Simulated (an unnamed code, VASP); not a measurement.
# TiZn2 (Zn-Ti-Zn stack, (100) layers) in two plane-wave programs, part 2 of 2

Wanted: the spread between two codes on one cell, functional and k mesh. Of the first pair: The structure shown is the start of the unnamed-code relaxation below; VASP solves that cell, so the two are compared at the walk's first step.

VASP 6.6.1 and the unnamed code.

So far. Step 4 (Side by side): The forces differ by 2.5 meV/Å r.m.s., which is 0.5 % of the r.m.s. force of 0.509 eV/Å (both taken over all components). Where the cell holds vacuum, a pressure given here is an average over it and none of the material. Step 5 (unnamed code: relaxation, PBEsol): This is the run of step 2 again, met here at its other cell.

## 6. VASP: single point, PBEsol, relaxed cell, pair 2

Level of this step: PBEsol; plane waves and PAW (Zn, Ti_sv) (VASP).

The same cell, functional, mesh and smearing now go to VASP, with its own data sets.

Input file INCAR:

```
SYSTEM = TiZn2
PREC = Accurate
ENCUT = 400
EDIFF = 1E-06
NELM = 120
ISMEAR = 0
SIGMA = 0.1
LREAL = .FALSE.
ALGO = Normal
GGA = PS
NBANDS = 24
LASPH = .TRUE.
LORBIT = 11
LWAVE = .FALSE.
LCHARG = .FALSE.
ISIF = 2
LDIPOL = .TRUE.
IDIPOL = 3
DIPOL = 0.5 0.5 0.236
LVHAR = .TRUE.
GGA_COMPAT = .FALSE.
NELMDL = -8
KPAR = 2
```

Input file POSCAR:

```
TiZn2
1.0
    2.7426446008      0.0000000000      0.0000000000
    0.0000000000      2.7426446008      0.0000000000
    0.0000000000      0.0000000000     32.0665154298
Zn Ti
2 1
Direct
    0.0000000000      0.0000000000      0.1776452189
    0.0000000000      0.0000000000      0.2942881919
    0.5000000000      0.5000000000      0.2359667054
```

Input file KPOINTS:

```
Automatic mesh
0
Gamma
6 6 1
0 0 0
```

Potentials, in the order of the species: Zn and Ti_sv (PBE family, release 64).

Run with:

```
mpirun -np 2 vasp_std
```

Numbers of over 12 decimals in the logs are rounded to 6 here.

The program printed:

```text
[banner, memory and clock lines left out]
running    2 mpi-ranks, on    1 nodes
[...]
[... a notice as in an earlier step ...]

 LDA part: xc-table for (Slater+PW92), standard interpolation
 POSCAR, INCAR and KPOINTS ok, starting setup
[...]
entering main loop
       N       E                     dE             d eps       ncg     rms          rms(c)
DAV:   1     0.212661805156E+03    0.21266E+03   -0.15792E+04   576   0.113E+03
DAV:   2     0.786263360404E+01   -0.20480E+03   -0.20299E+03   536   0.315E+02
DAV:   3    -0.114997273048E+02   -0.19362E+02   -0.19190E+02   792   0.977E+01
DAV:   4    -0.125781392166E+02   -0.10784E+01   -0.10682E+01   608   0.172E+01
[...]
DAV:  23    -0.107473565782E+02   -0.49047E-05   -0.12344E-07   352   0.162E-03    0.303E-04
DAV:  24    -0.107473589782E+02   -0.24000E-05   -0.51721E-08   344   0.710E-04    0.138E-04
DAV:  25    -0.107473595977E+02   -0.61953E-06   -0.10256E-08   312   0.416E-04
   1 F= -.10747360E+02 E0= -.10736928E+02  d E =-.208623E-01
```

Hardware: 2 MPI ranks of AMD EPYC 9R45 (Zen 5), shared host.

Parts of OUTCAR (step 6):

```text
  Total       -0.1174160     -0.1174160     -0.1557693      0.0000000     -0.0000000      0.0000000
  in kB       -0.7799144     -0.7799144     -1.0346695      0.0000000     -0.0000000      0.0000000
  external PRESSURE =      -0.8648328 kB  Pullay stress =       0.0000000 kB

 POSITION                                       TOTAL-FORCE (eV/Angst)
 -----------------------------------------------------------------------------------
      0.00000      0.00000      5.69646        -0.000000     -0.000000     -0.015060
      0.00000      0.00000      9.43680         0.000000      0.000000      0.015060
      1.37132      1.37132      7.56663         0.000000      0.000000      0.000000
 -----------------------------------------------------------------------------------
    total drift:                                0.000000      0.000000      0.001206

  FREE ENERGIE OF THE ION-ELECTRON SYSTEM (eV)
  ---------------------------------------------------
  free  energy   TOTEN  =       -10.7473595977 eV

  energy  without entropy=      -10.7264973142  energy(sigma->0) =      -10.73692846

[... 1 part as in an earlier step ...]

[... 2 further parts left out ...]
[key lines of the parts left out:]
E-fermi :  -2.1189
```

The run ends at a pressure of -0.09 GPa, with forces up to 0.015 eV/Å.

## 7. Side by side

The largest component of a force difference here is 14 meV/Å. Where the cell holds vacuum, a pressure given here is an average over it and none of the material.

## 8. VASP: zone-centre phonons, PBEsol

Second derivatives magnify differences that forces hide, and they need a tight electronic threshold.

Changes to INCAR since step 6:

```diff
@@ -2,7 +2,7 @@
 PREC = Accurate
-ENCUT = 400
-EDIFF = 1E-06
+ENCUT = 500
+EDIFF = 1E-08
 NELM = 120
-ISMEAR = 0
-SIGMA = 0.1
+ISMEAR = 1
+SIGMA = 0.2
 LREAL = .FALSE.
@@ -20,2 +20,3 @@
 LVHAR = .TRUE.
+IBRION = 8
 GGA_COMPAT = .FALSE.
```

Input file POSCAR:

```
TiZn2
1.0
    2.7542926401      0.0000000000      0.0000000000
    0.0000000000      2.7542926401      0.0000000000
    0.0000000000      0.0000000000     32.0665154298
Zn Ti
2 1
Direct
    0.0000000000      0.0000000000      0.1780514207
    0.0000000000      0.0000000000      0.2938819901
    0.5000000000      0.5000000000      0.2359667054
```

KPOINTS is that of step 6.

Run with:

```
mpirun -np 2 vasp_std
```

The program printed:

```text
[... set-up lines as in an earlier step ...]
 entering main loop
       N       E                     dE             d eps       ncg     rms          rms(c)
DAV:   1     0.237286168989E+03    0.23729E+03   -0.17007E+04   544   0.130E+03
DAV:   2     0.955076295643E+01   -0.22774E+03   -0.22526E+03   568   0.340E+02
DAV:   3    -0.111778430623E+02   -0.20729E+02   -0.20470E+02   808   0.105E+02
DAV:   4    -0.125744844641E+02   -0.13966E+01   -0.13602E+01   608   0.192E+01
[...]
DAV:  29    -0.107465204477E+02   -0.10412E-07    0.98587E-11   360   0.394E-05    0.897E-06
DAV:  30    -0.107465204609E+02   -0.13264E-07   -0.10442E-11   368   0.414E-05    0.303E-06
DAV:  31    -0.107465204627E+02   -0.17308E-08    0.13060E-10   320   0.155E-05
   1 F= -.10746520E+02 E0= -.10742897E+02  d E =-.108710E-01
 Linear response reoptimize wavefunctions to high precision
DAV:   1    -0.107465204641E+02   -0.14188E-08    0.15913E-10   312   0.860E-06
DAV:   2    -0.107465204641E+02   -0.21828E-10    0.14067E-10   312   0.323E-06
 Linear response DOF=           4
 Linear response progress:
[...]
RMM:  19    -0.527955643364E+00   -0.26839E-06   -0.11873E-06  1514   0.304E-04    0.181E-05
RMM:  20    -0.527955412386E+00    0.23098E-06    0.94835E-07  1290   0.260E-04    0.213E-05
RMM:  21    -0.527955674951E+00   -0.26257E-06   -0.77820E-07  1273   0.220E-04    0.207E-05
 first order change of Fermi-energy  -0.68854E-03
 force on displaced ion       3 direction 1 :  -5.258   0.000   0.000
 Linear response progress:
  Degree of freedom:   4/  4
       N       E                     dE             d eps       ncg     rms          rms(c)
RMM:   1    -0.251815473788E+01   -0.25182E+01    0.71517E+00   782   0.977E+01
RMM:   2    -0.109111128729E+01    0.14270E+01   -0.33021E+00   733   0.126E+01    0.858E-01
RMM:   3    -0.169611804266E+01   -0.60501E+00   -0.85146E+00   836   0.785E+00    0.114E+00
RMM:   4    -0.852391738941E+00    0.84373E+00   -0.69982E-02   837   0.222E+00    0.392E-01
[...]
RMM:  26    -0.857632547060E+00   -0.27037E-07    0.19751E-08  1013   0.285E-04    0.552E-06
RMM:  27    -0.857632516954E+00    0.30106E-07    0.54166E-07   957   0.247E-04    0.593E-06
RMM:  28    -0.857632566839E+00   -0.49885E-07    0.13113E-07   932   0.216E-04    0.632E-06
 first order change of Fermi-energy   0.12535E+00
 force on displaced ion       3 direction 3 :   0.000  -0.000 -54.807
 Linear response finished
```

Parts of OUTCAR (step 8):

```text
  Total       -0.0277124     -0.0277124      0.0668362      0.0000000      0.0000000     -0.0000000
  in kB       -0.1825207     -0.1825207      0.4402001      0.0000000      0.0000000     -0.0000000
  external PRESSURE =       0.0250529 kB  Pullay stress =       0.0000000 kB

 POSITION                                       TOTAL-FORCE (eV/Angst)
 -----------------------------------------------------------------------------------
      0.00000      0.00000      5.70949         0.000000      0.000000     -0.021713
      0.00000      0.00000      9.42377         0.000000      0.000000      0.021713
      1.37715      1.37715      7.56663        -0.000000      0.000000      0.000000
 -----------------------------------------------------------------------------------
    total drift:                                0.000000     -0.000000      0.000396

[... 1 part as in an earlier step ...]

[... 1 further part left out ...]
```

Energies printed during the response cycles are not total energies of the cell.

## 9. The unnamed code: zone-centre phonons, PBEsol

The same cell, functional, mesh and smearing now go to the unnamed code, which takes its cutoff from its data sets.

The cell is taken from a series of runs on this material, whose earlier steps may have relaxed, scaled, displaced or heated it; both programs get it as it stands.

Input file input.yaml:

```yaml
crystal:
  lattice:
    - [2.7542926401, 0.0, 0.0]
    - [0.0, 2.7542926401, 0.0]
    - [0.0, 0.0, 32.0665154298]
  atoms:
    - { symbol: Zn, position: [0.0, 0.0, 0.1780514207] }
    - { symbol: Ti, position: [0.5, 0.5, 0.2359667054] }
    - { symbol: Zn, position: [0.0, 0.0, 0.2938819901] }
  periodic: [true, true, false]
kpoints:
  mp_grid: { grid: [6, 6, 1] }
hamiltonian:
  xc: pbesol
  pseudopotentials: { kind: paw, paw: { folder: soft_1 }, xc_functional: pbe }
scf:
  occupations: { method: methfessel_paxton, width: 0.2 }
output:
  eigenvalues: true
phonons:
  method: dfpt
  qmesh: [2, 2, 1]
  temperatures: { t_max: 1000, t_step: 50 }
  qpath:
    path: [[0.0, 0.0, 0.0], [0.0, 0.5, 0.0], [0.5, 0.5, 0.0], [0.0, 0.0, 0.0]]
    npoints: 10
```

Run with:

```
dft run input.yaml --threads 4 --pin off --max-ram 12288MiB --backend cpu --events-out ev --progress --plain --runs-dir out
```

The program printed:

```text
[...]
largest difference from the sums on the solved wave vectors: F 1.50e-1 eV, S 2.02e-4 and C_V 5.25e-5 eV/K
  zero-point energy: 0.074896 eV/cell   skipped modes (ω ≤ 0): 70, of them read as no rigid motion or as one in doubt: 67 (8.905e-1 modes/cell left out, lowest -289.33 cm⁻¹)   left out of the sums: 9.96e-2 of the cell's modes: C_V's classical limit lies that fraction below 3 k_B per atom; for a crystal, a wire or a layer, F and S can be off by more, and a phonons.interpolated_qmesh denser along its periods is the remedy for the sampling
[key lines of the parts left out:]
SCF converged after 15 iterations
Free energy (F): -9034.943417 eV
Fermi energy:    -3.780362 eV
```

It took 71 s on 4 threads of Arm Neoverse V2, shared host; peak memory 0.89 GiB.

## 10. Differences

What differs besides the data sets and the points named for the pairs above, as far as they apply: VASP's run holds the zone centre alone; the cutoff is 420 eV in the unnamed code and 500 eV in VASP. Total energies have different zeros and are not compared.

Compared:

```tsv
quantity	unnamed code	VASP	difference
frequency 1 of the sorted lists (cm⁻¹)	0.0	-429.3	+429.3
```

That frequency is where the two lists differ most. Here are all the zone-centre modes by rising frequency (cm⁻¹; imaginary ones negative). Three are rigid translations and should lie at zero:

```tsv
program	modes
unnamed code	0.0, 0.0, 0.0, 106.3, 106.3, 141.6, 200.6, 200.6, 246.8
VASP	-429.3, -1.6, -1.6, 101.9, 101.9, 139.8, 201.1, 201.1, 563.0
```

Not compared: the zone-centre modes one by one (VASP has an acoustic mode far from zero). Where the cell holds vacuum, a pressure given here is an average over it and none of the material.

## 11. What came out

```
r.m.s. force difference (single point, PBEsol, start cell, pair 1)          : 0.50 % of the r.m.s. force
r.m.s. force difference (single point, PBEsol, relaxed cell, pair 2)        : 6.8 meV/Å
difference in frequency 1 of the sorted lists (zone-centre phonons, PBEsol) : 429 cm⁻¹
```

**Reading.** The r.m.s. force difference is 6.8 meV/Å (single point, PBEsol, relaxed cell, pair 2), within the 12 meV/Å picked in this series as the mark of a large difference. What causes the difference of the zone-centre phonons, PBEsol pair stays open here. 3 further pairs of this series are not shown here. How closely two codes agree says nothing of how well the functional describes the real material.

## Going back: the dipole correction in a response run

The input of VASP's phonon run in step 8 combines linear response (IBRION = 8) with the dipole correction (LDIPOL). VASP doesn't warn of that, but in this version the combination can spoil the modes that move atoms along the normal. The modes show it: a free slab can be moved in any direction at no cost, so three of them must be zero, yet only two lie within 10 cm⁻¹ of zero.

The rerun leaves the dipole correction out. Changes to INCAR:

```diff
-LDIPOL = .TRUE.
-IDIPOL = 3
-DIPOL = 0.5 0.5 0.236
-LVHAR = .TRUE.
```

Before and after:

| run | LDIPOL |
| --- | --- |
| first run | on |
| rerun | off |
| finite displacements | on |

The modes in cm⁻¹, with imaginary ones negative and each column sorted, so that a row need not be the same vibration throughout:

| no. | first run | rerun | finite displacements | unnamed code, unchanged |
| --- | --- | --- | --- | --- |
| 1 | -429.3 | -1.5 | -1.0 | 0.0 |
| 2 | -1.6 | -1.5 | -1.0 | 0.0 |
| 3 | -1.6 | -0.8 | -0.4 | 0.0 |
| 4 | 101.9 | 101.9 | 103.8 | 106.3 |
| 5 | 101.9 | 101.9 | 103.8 | 106.3 |
| 6 | 139.8 | 139.7 | 140.7 | 141.6 |
| 7 | 201.1 | 201.0 | 200.7 | 200.6 |
| 8 | 201.1 | 201.0 | 200.7 | 200.6 |
| 9 | 563.0 | 247.9 | 247.4 | 246.8 |

Finite displacements (IBRION = 6) are an independent check, and do work with the dipole correction. Row by row, the rerun and that check differ by at most 2.0 cm⁻¹. Differences are taken before rounding. The first run was on 2 MPI ranks of AMD EPYC 9R45 (Zen 5), shared host. The new runs used another build of VASP 6.6.1, on 2 MPI ranks of AMD EPYC (Zen 4) in a virtual machine, shared host.

Row by row, the first run and the rerun differ most at no. 1 (-429.3 against -1.5 cm⁻¹) and no. 9 (563.0 against 247.9 cm⁻¹). Row by row, the rerun and the unnamed code differ by at most 4.5 cm⁻¹. The new values replace the first ones. The other numbers above are still those of the first settings.

[Lines on the potential files, build, host, timing and source positions are cut from VASP's logs without a mark.]

[Logs are printed without paths, hosts, clocks, repeated set-up lines and the standing remarks that a program may print on its own settings, such as how far it seeks lower states.]

[Hosts, paths, dates, database ids (printed as entryN), source tags and the programs' standing remarks are cut or masked in the printed files.]

[VASP runs that did not converge can be left out without a line of their own.]
